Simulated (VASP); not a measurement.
# Si in VASP: relaxation of the atoms with PBE

Aim: the relaxation of the atoms of Si with PBE.

Everything below comes from runs of VASP 6.6.1. Logs are shortened: lines on timing, memory, paths and dates and some standing lists are left out, and cuts for length are marked.

## Step 1: The cell of the first run

The cell holds a slab with vacuum, 5 atoms: a = 2.738 Å, b = 2.738 Å, c = 24.941 Å, α = 90.00°, β = 90.00°, γ = 120.00°.

## Step 2: Relaxation of the atoms, PBE

Contents of INCAR:

```
PREC = Accurate
ENCUT = 520
EDIFF = 1E-7
ISMEAR = -1
SIGMA = 0.05
LREAL = F
LASPH = T
NELM = 60
ALGO = Normal
ISIF = 2
LWAVE = F
LCHARG = F
LDIPOL = T
IDIPOL = 3
DIPOL = 0.5 0.5 0.500
GGA = PE
IBRION = 2
NSW = 60
EDIFFG = -0.01
```

Contents of KPOINTS:

```
regular mesh
0
Gamma
  14 14 1
```

Contents of POSCAR:

```
Si
1.0
    2.7375048443      0.0000000000      0.0000000000
   -1.3687524222      2.3707487382      0.0000000000
    0.0000000000      0.0000000000     24.9407000000
Si
5
Direct
    0.8333333330      0.1666666670      0.3207617795
    0.1666666670      0.8333333330      0.4103808895
    0.5000000000      0.5000000000      0.5000000000
    0.8333333330      0.1666666670      0.5896191105
    0.1666666670      0.8333333330      0.6792382205
```

Potentials or basis: VASP PAW PBE potentials, release 64 (Si).

Started as:

```console
> cat potpaw_PBE.64/Si/POTCAR > POTCAR
> mpirun -np 1 vasp_std > vasp.out
```

OUTCAR:

```text
PREC = Accurate
   ENCUT = 520
   EDIFF = 1E-7
   ISMEAR = -1
   LREAL = F
   LASPH = T
   NELM = 60
   ISIF = 2
   GGA = PE
   IBRION = 2
   NSW = 60
   EDIFFG = -0.01

 ion  position               nearest neighbor table
   1  0.833  0.167  0.321-   2 2.74   2 2.74   2 2.74
   2  0.167  0.833  0.410-   1 2.74   1 2.74   1 2.74   3 2.74   3 2.74   3 2.74
   3  0.500  0.500  0.500-   2 2.74   4 2.74   2 2.74   4 2.74   2 2.74   4 2.74
   4  0.833  0.167  0.590-   5 2.74   5 2.74   5 2.74   3 2.74   3 2.74   3 2.74
   5  0.167  0.833  0.679-   4 2.74   4 2.74   4 2.74

  LATTYP: Found a hexagonal cell.
 ALAT       =     2.7375048443
 C/A-ratio  =     9.1107418684

  Lattice vectors:

 A1 = (   2.7375048443,   0.0000000000,   0.0000000000)
 A2 = (  -1.3687524222,   2.3707487382,   0.0000000000)
 A3 = (   0.0000000000,   0.0000000000,  24.9407000000)

Analysis of symmetry for initial positions (statically):
=====================================================================
 Subroutine PRICEL returns:
 Original cell was already a primitive cell.

 Routine SETGRP: Setting up the symmetry group for a
 hexagonal supercell.

 Subroutine GETGRP returns: Found 12 space group operations
 (whereof  4 operations were pure point group operations)
 out of a pool of 24 trial point group operations.

The static configuration has the point symmetry C_2h.
 The point group associated with its full space group is D_3d.

Analysis of symmetry for dynamics (positions and initial velocities):
=====================================================================
 Subroutine PRICEL returns:
 Original cell was already a primitive cell.

 Routine SETGRP: Setting up the symmetry group for a
 hexagonal supercell.

 Subroutine GETGRP returns: Found 12 space group operations
 (whereof  4 operations were pure point group operations)
 out of a pool of 24 trial point group operations.

The dynamic configuration has the point symmetry C_2h.
 The point group associated with its full space group is D_3d.

 Subroutine INISYM returns: Found 12 space group operations
 (whereof  4 operations are pure point group operations),
 and found     1 'primitive' translations

----------------------------------------------------------------------------------------

[... 153 lines left out ...]
  Total       -0.6577458     -0.6577458     -1.3693360      0.0000000      0.0000000     -0.0000000
  in kB       -6.5105790     -6.5105790    -13.5541267      0.0000000      0.0000000     -0.0000000
  external PRESSURE =      -8.8584283 kB  Pullay stress =       0.0000000 kB
[... 98 lines left out ...]
  FREE ENERGIE OF THE ION-ELECTRON SYSTEM (eV)
  ---------------------------------------------------
  free  energy   TOTEN  =       -23.9882121346 eV

  energy  without entropy=      -23.9632354536  energy(sigma->0) =      -23.97572379

[... ionic steps 4 to 9 ...]

--------------------------------------- Ionic step       10  -------------------------------------------

 number of electron      20.0000000 magnetization

------------------------ aborting loop because EDIFF is reached ----------------------------------------
[... 34 lines left out ...]
--------------------------------------- Ionic step       11  -------------------------------------------

 number of electron      20.0000000 magnetization

 dipolmoment           0.000000      0.000000      0.000000 electrons x Angstroem

------------------------ aborting loop because EDIFF is reached ----------------------------------------

  FORCE on cell =-STRESS in cart. coord.  units (eV):
  Direction    XX          YY          ZZ          XY          YZ          ZX
  --------------------------------------------------------------------------------------
  -------------------------------------------------------------------------------------
  Total        0.3682184      0.3682184      0.1663664     -0.0000000      0.0000000     -0.0000000
  in kB        3.6447442      3.6447442      1.6467484     -0.0000000      0.0000000     -0.0000000
  external PRESSURE =       2.9787456 kB  Pullay stress =       0.0000000 kB
[... 26 lines left out ...]
--------------------------------------- Ionic step       12  -------------------------------------------

 number of electron      20.0000000 magnetization

 dipolmoment           0.000000      0.000000     -0.000000 electrons x Angstroem

 Free energy of the ion-electron system (eV)
  ---------------------------------------------------
  ext. energy  EPLUGINS =         0.00000000
  ---------------------------------------------------
  free energy    TOTEN  =       -24.01214727 eV

  energy without entropy =      -23.99964602  energy(sigma->0) =      -24.00589664

 E-fermi :   2.2115     XC(G=0):  -5.6176

 val. band max:        2.1930249011   @ k =   0.2857   0.1429   0.0000
 cond. band min:       2.2921948129   @ k =   0.3571   0.1429   0.0000
 fundamental gap:      0.0991699118
 Fermi energy:         2.2114674984

 k-point     1 :       0.0000    0.0000    0.0000
  band No.  band energies     occupation
      1     -12.2582      2.00000
      2     -11.5214      2.00000
      3     -10.1529      2.00000
      4      -8.3134      2.00000
      5      -6.1611      2.00000
      6      -3.4681      2.00000
      7      -0.6703      2.00000
      8       2.3212      0.20029
      9       4.8808      0.00000
     10       6.1425      0.00000
     11       6.5173      0.00000
     12       7.7473      0.00000
     13       7.9878      0.00000
     14      10.1785      0.00000
[... 379 lines left out ...]
      3      -3.8812      2.00000
      4      -3.5146      2.00000
      5      -2.7556      2.00000
      6      -2.5137      2.00000
      7      -2.0496      2.00000
      8      -1.9051      2.00000
      9      -0.6596      2.00000
     10      -0.5386      2.00000
     11      -0.2197      2.00000
     12       1.0887      2.00000
     13       1.6189      1.99999
     14       1.6573      1.99997

------------------------ aborting loop because EDIFF is reached ----------------------------------------

 vacuum level on the upper side and lower side of the slab       (xc-potential included)        -0.012        -0.012

  FORCE on cell =-STRESS in cart. coord.  units (eV):
  Direction    XX          YY          ZZ          XY          YZ          ZX
  --------------------------------------------------------------------------------------
  -------------------------------------------------------------------------------------
  Total        0.3541022      0.3541022      0.0140997     -0.0000000      0.0000000      0.0000000
  in kB        3.5050169      3.5050169      0.1395637     -0.0000000      0.0000000      0.0000000
  external PRESSURE =       2.3831992 kB  Pullay stress =       0.0000000 kB
[... 20 lines left out ...]
  FREE ENERGIE OF THE ION-ELECTRON SYSTEM (eV)
  ---------------------------------------------------
  free  energy   TOTEN  =       -24.0121472657 eV

  energy  without entropy=      -23.9996460178  energy(sigma->0) =      -24.00589664

 reached required accuracy - stopping structural energy minimisation

 vacuum level on the upper side and lower side of the slab         6.423         6.423
```

OSZICAR:

```text
N       E                     dE             d eps       ncg     rms          rms(c)
DAV:   1     0.843332641861E+02    0.84333E+02   -0.73409E+03   672   0.110E+03
DAV:   2    -0.188197828207E+02   -0.10315E+03   -0.95258E+02   914   0.180E+02
DAV:   3    -0.241793130078E+02   -0.53595E+01   -0.52179E+01   922   0.420E+01
[... 136 lines left out ...]
DAV:   2    -0.240121734265E+02   -0.11900E-03   -0.18971E-03   888   0.294E-01    0.210E-02
DAV:   3    -0.240121531058E+02    0.20321E-04   -0.41187E-04   878   0.120E-01    0.163E-02
DAV:   4    -0.240121470920E+02    0.60137E-05   -0.55109E-05   880   0.520E-02    0.799E-03
DAV:   5    -0.240121472643E+02   -0.17228E-06   -0.10713E-05   926   0.202E-02    0.663E-03
DAV:   6    -0.240121472657E+02   -0.14319E-08   -0.80951E-07   836   0.609E-03
  12 F= -.24012147E+02 E0= -.24005897E+02  d E =-.585192E-04
```

Run time: 4.8 min. Hardware: 1 thread of Intel Xeon Platinum 8488C (Sapphire Rapids), shared host; peak memory 0.27 GiB.

Results:

| Property | Result |
| --- | --- |
| Free energy | -24.0121 eV |
| Energy gained by relaxing | 7.5 meV/atom |
| Ionic steps | 12 |

Forces on the atoms (eV/Å):
```
Si   0.000  0.000 -0.001
Si   0.000  0.000 -0.002
Si   0.000  0.000  0.000
Si   0.000  0.000  0.002
Si   0.000  0.000  0.001
```

Step by step:
```csv
step,energy change (eV),largest force (eV/Å),pressure (GPa)
1,0.0000,0.2249,-0.89
2,-0.0061,0.1811,-0.79
3,-0.0134,0.0642,-0.54
4,-0.0135,0.0762,-0.50
5,-0.0148,0.0776,-0.47
6,-0.0190,0.0777,-0.36
7,-0.0281,0.0774,-0.16
8,-0.0371,0.0270,0.25
9,-0.0372,0.0183,0.20
10,-0.0372,0.0175,0.21
11,-0.0370,0.0372,0.30
12,-0.0373,0.0022,0.24
```

Final structure:
```
Si
1.0
     2.73750    0.00000    0.00000
    -1.36875    2.37075    0.00000
     0.00000    0.00000   24.94070
Si
5
Direct
  0.83333 0.16667 0.32740
  0.16667 0.83333 0.41307
  0.50000 0.50000 0.50000
  0.83333 0.16667 0.58693
  0.16667 0.83333 0.67260
```

Caveat: the bands computed are all filled at some k points, so no gap is given.

Refining the calculation:

The output of the VASP run above holds a warning:

```
Your highest band is occupied at some k-points! Unless you are
performing a calculation for an insulator or semiconductor, without
unoccupied bands, you have included TOO FEW BANDS!! Please increase
the parameter NBANDS in file INCAR to ensure that the highest band
is unoccupied at all k-points. It is always recommended to include
a few unoccupied bands to accelerate the convergence of
molecular-dynamics runs (even for insulators or semiconductors),
since the presence of unoccupied bands improves wavefunction
prediction and helps to suppress 'band-crossings'.
```

With 14 bands the highest one wasn't always empty. A run without an empty band can't tell whether further states should be occupied, and if they should, its results are off.

So the calculation was run again with this line in the INCAR, all else as before:

```
NBANDS = 20
```

The warning no longer appears.

|  | first run | second run |
| --- | --- | --- |
| energy per atom, σ → 0 (eV) | -4.8012 | -4.8012 |
| pressure (GPa) | 0.24 | 0.24 |

Here the values hardly move, which could only be known by checking.

Both runs used VASP 6.6.1, the later one in a build with local bug fixes. The second took 8.1 min on one core of an Intel Xeon Platinum 8259CL, on a shared host.
